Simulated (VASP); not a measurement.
The system is AlC6.

```
Al C
1.0
     4.53288    0.00000    0.00000
     0.00000    4.53288    0.00000
     0.00000    0.00000    4.53288
Al C
1 6
Direct
  0.00000 0.00000 0.00000
  0.20168 0.50000 0.50000
  0.50000 0.50000 0.79832
  0.50000 0.50000 0.20168
  0.50000 0.20168 0.50000
  0.50000 0.79832 0.50000
  0.79832 0.50000 0.50000
```

The cell was built by a generator and needn't be a form met in nature.

The cell isn't the ideal one: species swapped into the CaB6 type (Pm-3m, No. 221).

| Item | Value |
| --- | --- |
| Program | VASP 6.6.1 |
| Task | relaxation of cell and atoms |
| Functional | PBE |
| Potentials or basis | VASP PAW PBE potentials, release 64 (Al, C) |
| Cutoff | 600 eV |
| k mesh | 4 × 4 × 4 |
| Occupations | gaussian, width 0.1 eV |
| Spin | no spin polarisation |

At the start: pressure -18.9 GPa; volume 13.31 Å³/atom.

Q: Where does the relaxation end?

A: Over 19 steps the energy falls by 787.5 meV/atom and the volume is 8.45 Å³/atom (-36.5 %); space group Pm-3m (No. 221, to 0.05 Å).

The path:
```csv
step,energy change (eV),largest force (eV/Å),pressure (GPa),volume (Å³)
1,0.0000,0.4727,-18.91,93.14
2,-2.6514,2.1528,-16.32,73.54
3,16.7506,6.0659,431.31,31.54
4,-2.4710,3.0641,-19.97,68.75
5,-2.8286,5.4517,60.17,47.75
6,-3.6576,5.4894,-8.41,59.40
7,-3.8129,5.6964,18.53,53.37
8,-3.8703,5.6680,9.14,55.13
9,-4.3197,4.2785,25.29,52.20
10,-4.3450,3.5146,32.37,51.21
11,-4.7335,2.5898,26.53,52.24
12,-5.3598,0.1329,14.31,55.41
13,-5.4116,1.0789,11.73,56.58
14,-5.4122,1.2363,11.36,56.77
15,-5.4899,0.4641,5.37,57.86
16,-5.5109,0.1667,0.40,58.86
17,-5.5109,0.1399,0.60,58.82
18,-5.5119,0.0875,0.40,58.93
19,-5.5125,0.0061,0.02,59.12
```

Final structure:
```xyz
7
Lattice="3.8956 0.0000 0.0000 0.0000 3.8956 0.0000 0.0000 0.0000 3.8956" Properties=species:S:1:pos:R:3 pbc="T T T"
Al    3.8956    3.8956    0.0000
C     0.6744    1.9478    1.9478
C     1.9478    1.9478    3.2212
C     1.9478    1.9478    0.6744
C     1.9478    0.6744    1.9478
C     1.9478    3.2212    1.9478
C     3.2212    1.9478    1.9478
```

Caveat: the volume moved by over 15 % at a fixed basis, so the end points are rough.

The PBE cell relaxation behind this (7 atoms in its input) needed 3.1 min of wall time on one MPI rank of Intel Xeon Platinum 8559C (Emerald Rapids). The command was `mpirun -np 1 vasp_std > vasp.out`. The host was shared with other jobs.

A closer look at the VASP input:

The output of the VASP run above holds a warning:

```
Your highest band is occupied at some k-points! Unless you are
performing a calculation for an insulator or semiconductor, without
unoccupied bands, you have included TOO FEW BANDS!! Please increase
the parameter NBANDS in file INCAR to ensure that the highest band
is unoccupied at all k-points. It is always recommended to include
a few unoccupied bands to accelerate the convergence of
molecular-dynamics runs (even for insulators or semiconductors),
since the presence of unoccupied bands improves wavefunction
prediction and helps to suppress 'band-crossings'.
```

With 17 bands the highest one wasn't always empty. A run without an empty band can't tell whether further states should be occupied, and if they should, its results are off.

The run was repeated with this line in the INCAR, and nothing else changed:

```
NBANDS = 24
```

The warning no longer appears.

|  | first run | second run |
| --- | --- | --- |
| relaxed volume per atom (Å³) | 8.45 | 8.45 |
| relaxed length of the first cell vector (Å) | 3.896 | 3.896 |

Here the values hardly move, which could only be known by checking.

Both runs used VASP 6.6.1, the later one in a build with local bug fixes. The second took 142 s on one core of an Intel Xeon 6975P-C, on a shared host.
